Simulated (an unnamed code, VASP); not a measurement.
## BiB: VASP beside the unnamed code

Aim: how closely do two programs agree when they are given the same cell, functional and k mesh? The cell is invented: As first built, before any earlier steps moved the atoms or strained the cell (in the runner's words): it takes the YAl structure with all of its atoms replaced by other elements, volume scaled by an estimate. It may not be a known or stable phase. The cell is taken from a series of VASP runs on this material, whose earlier steps may have relaxed, scaled or displaced it; both programs get it as it stands. Valence electrons are named where the data sets of a main pair hold unlike numbers.

Method: plane waves, with VASP 6.6.1 beside it; HSE06, in the unnamed code.

## Step 1: Set-up

The structure is cubic, space group Pm-3m (No. 221). The conventional cell has a = 3.361 Å, b = 3.361 Å, c = 3.361 Å, α = 90.00°, β = 90.00°, γ = 90.00°. Nearest to Bi lie 8 B at 2.91 Å. Nearest to B lie 8 Bi at 2.91 Å. As first built, before any earlier steps moved the atoms or strained the cell (in the runner's words): sites of the YAl structure (space group 221) filled with other elements, volume scaled by an estimate. Farther neighbours are not listed.

## Step 2: VASP: band structure, HSE06

A single point takes one fixed geometry, so differences don't come from the geometry; what else differs is listed under the comparison.

Lines of VASP's logs that name or quote its potential files are left out.

The run reads the wave functions of an earlier VASP run, which isn't shown here.

Input file INCAR:

```
SYSTEM = BiB
PREC = Accurate
ENCUT = 420
EDIFF = 1E-06
NELM = 100
ISMEAR = 0
SIGMA = 0.02
LREAL = .FALSE.
ALGO = Normal
LHFCALC = .TRUE.
AEXX = 0.25
GGA = PE
HFSCREEN = 0.2
LASPH = .TRUE.
PRECFOCK = Fast
LORBIT = 11
LWAVE = .FALSE.
LCHARG = .FALSE.
KPAR = 4
```

Input file POSCAR:

```
BiB
1.0
    3.3609170277      0.0000000000      0.0000000000
    0.0000000000      3.3609170277      0.0000000000
    0.0000000000      0.0000000000      3.3609170277
Bi B
1 1
Direct
    0.5000000000      0.5000000000      0.5000000000
    0.0000000000      0.0000000000      0.0000000000
```

Input file KPOINTS:

```
Automatic mesh
0
Gamma
4 4 4
0 0 0
```

Input file KPOINTS_OPT:

```
Line mode
10
Line-mode
Reciprocal
  0.00000000   0.00000000   0.00000000 GAMMA
  0.00000000   0.50000000   0.00000000 X

  0.00000000   0.50000000   0.00000000 X
  0.50000000   0.50000000   0.00000000 M

  0.50000000   0.50000000   0.00000000 M
  0.00000000   0.00000000   0.00000000 GAMMA

  0.00000000   0.00000000   0.00000000 GAMMA
  0.50000000   0.50000000   0.50000000 R

  0.50000000   0.50000000   0.50000000 R
  0.00000000   0.50000000   0.00000000 X

  0.50000000   0.50000000   0.00000000 M
  0.50000000   0.50000000   0.50000000 R
```

PAW data sets: Bi_d and B (PBE family, release 64).

Launch:

```console
$ mpirun -np 4 vasp_std
```

Numbers of over 12 decimals in the logs are rounded to 6 here.

Output:

```text
[banner, memory and clock lines left out]
running    4 mpi-ranks, on    1 nodes
 distrk:  each k-point on    1 cores,    4 groups
 distr:  one band on    1 cores,    1 groups

 POSCAR found type information on POSCAR BiB
 POSCAR found :  2 types and       2 ions
 LDA part: xc-table for (Slater+PW92), standard interpolation
 found WAVECAR, reading the header
 POSCAR, INCAR and KPOINTS ok, starting setup
 FFT: planning ... GRIDC
 FFT: planning ... GRID_SOFT
 FFT: planning ... GRID
 reading WAVECAR
 the WAVECAR file was read successfully
 initial charge from wavefunction
 entering main loop
       N       E                     dE             d eps       ncg     rms          rms(c)
DAV:   1    -0.854623928028E+01   -0.85462E+01   -0.44308E-01   289   0.724E+00    0.408E-01
DAV:   2    -0.854551899047E+01    0.72029E-03   -0.13345E-02   273   0.894E-01    0.242E-01
DAV:   3    -0.854488539387E+01    0.63360E-03   -0.39283E-03   275   0.404E-01    0.125E-01
DAV:   4    -0.854510478563E+01   -0.21939E-03   -0.85806E-04   275   0.157E-01    0.749E-02
DAV:   5    -0.854520347676E+01   -0.98691E-04   -0.51832E-05   313   0.681E-02    0.472E-02
DAV:   6    -0.854529300951E+01   -0.89533E-04   -0.20695E-05   320   0.329E-02    0.301E-02
DAV:   7    -0.854532789709E+01   -0.34888E-04   -0.11068E-05   265   0.212E-02    0.188E-02
DAV:   8    -0.854533202439E+01   -0.41273E-05   -0.23916E-06   216   0.137E-02    0.115E-02
DAV:   9    -0.854533332089E+01   -0.12965E-05   -0.27519E-07   130   0.659E-03    0.701E-03
DAV:  10    -0.854533446334E+01   -0.11424E-05   -0.12381E-07   130   0.437E-03    0.429E-03
DAV:  11    -0.854533551215E+01   -0.10488E-05   -0.57140E-08   130   0.270E-03    0.267E-03
DAV:  12    -0.854533610459E+01   -0.59245E-06   -0.29913E-08   130   0.197E-03
|                                                                             |
|           W    W    AA    RRRRR   N    N  II  N    N   GGGG   !!!           |
|           W    W   A  A   R    R  NN   N  II  NN   N  G    G  !!!           |
|           W    W  A    A  R    R  N N  N  II  N N  N  G       !!!           |
|           W WW W  AAAAAA  RRRRR   N  N N  II  N  N N  G  GGG   !            |
|           WW  WW  A    A  R   R   N   NN  II  N   NN  G    G                |
|           W    W  A    A  R    R  N    N  II  N    N   GGGG   !!!           |
|                                                                             |
|     Your highest band is occupied at some k-points! Unless you are          |
|     performing a calculation for an insulator or semiconductor, without     |
|     unoccupied bands, you have included TOO FEW BANDS!! Please increase     |
|     the parameter NBANDS in file INCAR to ensure that the highest band      |
|     is unoccupied at all k-points. It is always recommended to include      |
|     a few unoccupied bands to accelerate the convergence of                 |
|     molecular-dynamics runs (even for insulators or semiconductors),        |
|     since the presence of unoccupied bands improves wavefunction            |
|     prediction and helps to suppress 'band-crossings'.                      |
|                                                                             |

   1 F= -.85453361E+01 E0= -.85450003E+01  d E =-.671569E-03
 Start KPOINTS_OPT (optional k-point list driver)
k-point batch [1-10\60]
       N       E                     dE             ncg
DAV:   1     0.689573031431E+02   -0.23153E+04      260
DAV:   2    -0.140234162110E+04   -0.14713E+04      275
DAV:   3    -0.150125468007E+04   -0.98913E+02      315
DAV:   4    -0.150505717304E+04   -0.38025E+01      320
DAV:   5    -0.150519437548E+04   -0.13720E+00      352
DAV:   6    -0.150520034894E+04   -0.59735E-02      384
DAV:   7    -0.150520046165E+04   -0.11270E-03      350
DAV:   8    -0.150520046384E+04   -0.21963E-05      241
DAV:   9    -0.150520046396E+04   -0.11204E-06      215
[...]
k-point batch [51-60\60]
       N       E                     dE             ncg
DAV:   1    -0.178597015752E+03   -0.71855E+04      265
DAV:   2    -0.152383030222E+04   -0.13452E+04      275
DAV:   3    -0.160329551810E+04   -0.79465E+02      295
DAV:   4    -0.160528696383E+04   -0.19914E+01      305
DAV:   5    -0.160533008831E+04   -0.43124E-01      311
DAV:   6    -0.160533164347E+04   -0.15552E-02      349
DAV:   7    -0.160533166860E+04   -0.25130E-04      282
DAV:   8    -0.160533166949E+04   -0.88692E-06      160
```

Parts of OUTCAR (step 2):

```text
ion  position               nearest neighbor table
   1  0.500  0.500  0.500-   2 2.91   2 2.91   2 2.91   2 2.91   2 2.91   2 2.91   2 2.91   2 2.91

  LATTYP: Found a simple cubic cell.
 ALAT       =     3.3609170277

 Subroutine GETGRP returns: Found 48 space group operations
 (whereof 48 operations were pure point group operations)

The static configuration has the point symmetry O_h .

 Found     10 irreducible k-points:

   k-points           NKPTS =     10   k-points in BZ     NKDIM =     64   number of bands    NBANDS=     13

   dimension x,y,z NGX =    24 NGY =   24 NGZ =   24
   dimension x,y,z NGXF=    48 NGYF=   48 NGZF=   48

   ENCUT  =  420.0 eV  30.87 Ry    5.56 a.u.   5.62  5.62  5.62*2*pi/ulx,y,z

   NELECT =      18.0000    total number of electrons

 k-points in reciprocal lattice and weights: Automatic mesh
   0.00000000  0.00000000  0.00000000       0.016
   0.25000000  0.00000000  0.00000000       0.094
   0.50000000  0.00000000  0.00000000       0.047
   0.25000000  0.25000000  0.00000000       0.188
   0.50000000  0.25000000  0.00000000       0.188
   0.50000000  0.50000000  0.00000000       0.047
   0.25000000  0.25000000  0.25000000       0.125
   0.50000000  0.25000000  0.25000000       0.188
   0.50000000  0.50000000  0.25000000       0.094
   0.50000000  0.50000000  0.50000000       0.016

  exchange ACFDT corr.  =         0.00000000  see jH, gK, PRB 81, 115126

 average (electrostatic) potential at core
       1 -97.1922       2 -23.5732

 E-fermi :   8.1448

 k-point     1 :       0.0000    0.0000    0.0000
  band No.  band energies     occupation
    ...
      6      -7.7849      2.00000
      7       4.8795      2.00000
      8       7.2040      2.00000
      9       7.2040      2.00000
     10       7.2040      2.00000
     11      13.9680      0.00000
     12      13.9680      0.00000
     13      16.5339      0.00000

 k-point     2 :       0.2500    0.0000    0.0000
  band No.  band energies     occupation
    ...
      3     -17.2888      2.00000
      4     -17.2888      2.00000
      5     -17.2494      2.00000
      6      -6.9223      2.00000
      7       1.3203      2.00000
      8       8.1586      0.33060
      9       8.1901      0.00137
     10       8.1901      0.00136
     11      13.5602      0.00000
     12      14.6215      0.00000
    ...

 k-point     3 :       0.5000    0.0000    0.0000
  band No.  band energies     occupation
    ...
      3     -17.3244      2.00000
      4     -17.2982      2.00000
      5     -17.2464      2.00000
      6      -5.2996      2.00000
      7      -1.9498      2.00000
      8      10.1188      0.00000
      9      10.2761      0.00000
     10      10.2761      0.00000
     11      10.4245      0.00000
     12      11.6670      0.00000
    ...

  energy-cutoff  :      420.00
  volume of cell :       37.96
      direct lattice vectors                 reciprocal lattice vectors
     3.360917028  0.000000000  0.000000000     0.297537842  0.000000000  0.000000000
     0.000000000  3.360917028  0.000000000     0.000000000  0.297537842  0.000000000
     0.000000000  0.000000000  3.360917028     0.000000000  0.000000000  0.297537842

 POSITION                                       TOTAL-FORCE (eV/Angst)
 -----------------------------------------------------------------------------------
      1.68046      1.68046      1.68046         0.000000      0.000000      0.000000
      0.00000      0.00000      0.00000         0.000000      0.000000      0.000000
 -----------------------------------------------------------------------------------
    total drift:                               -0.000001     -0.000000      0.000002

  FREE ENERGIE OF THE ION-ELECTRON SYSTEM (eV)
  ---------------------------------------------------
  free  energy   TOTEN  =        -8.5453361046 eV

  energy  without entropy=       -8.5446645352  energy(sigma->0) =       -8.54500032

 total charge
# of ion       s       p       d       tot
------------------------------------------
    1        1.591   1.202   9.975  12.767
    2        0.822   0.610   0.000   1.432
--------------------------------------------------
tot          2.413   1.812   9.975  14.199

[... 3 further parts left out ...]
```

The k-mesh is coarse for exact exchange; levels may shift by about 0.1 eV on a finer one. The k-mesh is coarse for a metal. Spin-orbit coupling is off here; with elements this heavy it splits and shifts levels by tenths of an eV or more. The PAW data sets were made with PBE, which is usual practice but a small mismatch for other functionals.

## A check: too few bands

The log of VASP's band run in step 2 has this warning:

```text
 -----------------------------------------------------------------------------
|                                                                             |
|           W    W    AA    RRRRR   N    N  II  N    N   GGGG   !!!           |
|           W    W   A  A   R    R  NN   N  II  NN   N  G    G  !!!           |
|           W    W  A    A  R    R  N N  N  II  N N  N  G       !!!           |
|           W WW W  AAAAAA  RRRRR   N  N N  II  N  N N  G  GGG   !            |
|           WW  WW  A    A  R   R   N   NN  II  N   NN  G    G                |
|           W    W  A    A  R    R  N    N  II  N    N   GGGG   !!!           |
|                                                                             |
|     Your highest band is occupied at some k-points! Unless you are          |
|     performing a calculation for an insulator or semiconductor, without     |
|     unoccupied bands, you have included TOO FEW BANDS!! Please increase     |
|     the parameter NBANDS in file INCAR to ensure that the highest band      |
|     is unoccupied at all k-points. It is always recommended to include      |
|     a few unoccupied bands to accelerate the convergence of                 |
|     molecular-dynamics runs (even for insulators or semiconductors),        |
|     since the presence of unoccupied bands improves wavefunction            |
|     prediction and helps to suppress 'band-crossings'.                      |
|                                                                             |
 -----------------------------------------------------------------------------
```

With 13 bands, the top one holds electrons at some k points. With no empty band above it, the run can't tell whether further states should hold some too. If they should, the Fermi level and all that follows from it are off.

The rerun has more bands. It starts from fresh semilocal orbitals, as the first run did. Changes to INCAR:

```diff
+NBANDS = 32
```

Started by `mpirun -np 4 vasp_std`, it ends with:

```text
DAV:   9    -0.854535055986E+01   -0.17971E-04   -0.32447E-07   552   0.293E-03    0.785E-03
DAV:  10    -0.854535609295E+01   -0.55331E-05   -0.12027E-07   536   0.189E-03    0.481E-03
DAV:  11    -0.854535528671E+01    0.80625E-06   -0.48814E-08   512   0.114E-03
   1 F= -.85453553E+01 E0= -.85450195E+01  d E =-.671561E-03
```

The runs of the test:

| run | bands | energy (eV) | Fermi energy (eV) |
| --- | --- | --- | --- |
| first run | 13 | -8.5450 | 8.145 |
| the same again | 13 | -8.5450 | 8.145 |
| test | 24 | -8.5450 | 8.145 |
| rerun | 32 | -8.5450 | 8.145 |

The last two rows agree within 0.0001 eV, so these results are converged in this setting to about that. The warning on the bands is gone from the rerun's log. The first run was on 4 MPI ranks of Intel Xeon Platinum 8375C at 2.90GHz (Ice Lake), shared host. The new runs used another build of VASP 6.6.1, on 4 MPI ranks of AMD EPYC (Zen 5) in a virtual machine, shared host.

The tabulated results hardly change.

(Continued in part 2 of 2.)

[Lines on the potential files, build, host, timing and source positions are cut from VASP's logs without a mark.]

[Logs are printed without paths, hosts, clocks, repeated set-up lines and the standing remarks that a program may print on its own settings, such as how far it seeks lower states.]

[Hosts, paths, dates, database ids (printed as entryN), source tags and the programs' standing remarks are cut or masked in the printed files.]

[VASP runs that did not converge can be left out without a line of their own.]
